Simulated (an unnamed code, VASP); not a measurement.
## Sn3O in VASP and in the unnamed code

The input INCAR:

```
PREC = Accurate
ENCUT = 600
EDIFF = 1E-6
ISMEAR = 0
SIGMA = 0.1
LREAL = F
LASPH = T
NELM = 100
ALGO = Normal
ISIF = 3
LWAVE = F
LCHARG = F
GGA = PE
IBRION = 2
NSW = 90
EDIFFG = -0.04
```

KPOINTS

```
regular mesh
0
Gamma
  4 4 4
```

File POSCAR:

```
Sn3O
1.0
    0.0000000000      3.6439372876      3.6439372876
    3.6439372876      0.0000000000      3.6439372876
    3.6439372876      3.6439372876      0.0000000000
Sn O
3 1
Direct
    0.5000000000      0.5000000000      0.5000000000
    0.2500000000      0.2500000000      0.2500000000
    0.7500000000      0.7500000000      0.7500000000
    0.0000000000      0.0000000000      0.0000000000
```

Input for the unnamed code:

```yaml
crystal:
  lattice:
    - [0.0, 3.6439372876, 3.6439372876]
    - [3.6439372876, 0.0, 3.6439372876]
    - [3.6439372876, 3.6439372876, 0.0]
  atoms:
    - { symbol: Sn, position: [0.5, 0.5, 0.5] }
    - { symbol: Sn, position: [0.25, 0.25, 0.25] }
    - { symbol: Sn, position: [0.75, 0.75, 0.75] }
    - { symbol: O, position: [0.0, 0.0, 0.0] }
basis:
  ecutwfc: 420
kpoints:
  mp_grid: { grid: [4, 4, 4] }
hamiltonian:
  xc: pbe
scf:
  occupations: { method: gaussian, width: 0.1 }
  lower_state_search: "off"
output:
  forces: true
  stress: true
  eigenvalues: true
relax:
  adjacent_minimum: "off"
  f_tol: 0.04
  max_steps: 70
  cell: { stress_tol: 0.4 }
```

Alike in both runs: task relaxation of cell and atoms; functional PBE; k mesh 4 × 4 × 4; occupations gaussian, width 0.1 eV; no spin polarisation.

```csv
,VASP,unnamed code
version,VASP 6.6.1,unnamed code
potentials or method,"VASP PAW PBE potentials, release 64 (Sn_d, O)","scalar-relativistic, plane waves, PAW"
plane-wave cutoff (eV),600,420
valence electrons in the cell,48,48
```

The unnamed code gave:

- gap on the k mesh at the Fermi level, each at its own relaxed structure (eV): none
- relaxed volume (Å³/atom): 21.52
- relaxed cell length with the largest relative difference (Å): 4.956
- energy change over the relaxation (meV/atom): -54

Question: Estimate VASP's values.

Answer: gap on the k mesh at the Fermi level, each at its own relaxed structure (eV): none; relaxed volume (Å³/atom): 21.45; relaxed cell length with the largest relative difference (Å): 4.951; energy change over the relaxation (meV/atom): -55.

A gap of «none» marks a metal or a gap that the smearing closes.

Caveats: the k mesh is coarse (spacing up to 0.37 Å⁻¹), so the values aren't converged; the bands computed are all filled at some k points, so no gap is given.

A second look at the settings:

There is a warning in the output of the VASP run above:

```
Your highest band is occupied at some k-points! Unless you are
performing a calculation for an insulator or semiconductor, without
unoccupied bands, you have included TOO FEW BANDS!! Please increase
the parameter NBANDS in file INCAR to ensure that the highest band
is unoccupied at all k-points. It is always recommended to include
a few unoccupied bands to accelerate the convergence of
molecular-dynamics runs (even for insulators or semiconductors),
since the presence of unoccupied bands improves wavefunction
prediction and helps to suppress 'band-crossings'.
```

With 28 bands the highest one wasn't always empty. A run without an empty band can't tell whether further states should be occupied, and if they should, its results are off.

The run was repeated with this line in the INCAR, and nothing else changed:

```
NBANDS = 40
```

The warning no longer appears.

|  | first run | second run |
| --- | --- | --- |
| relaxed volume per atom (Å³) | 21.45 | 21.45 |
| relaxed length of the first cell vector (Å) | 4.951 | 4.951 |

Here the values hardly move, which could only be known by checking.

Both runs used VASP 6.6.1, the later one in a build with local bug fixes.
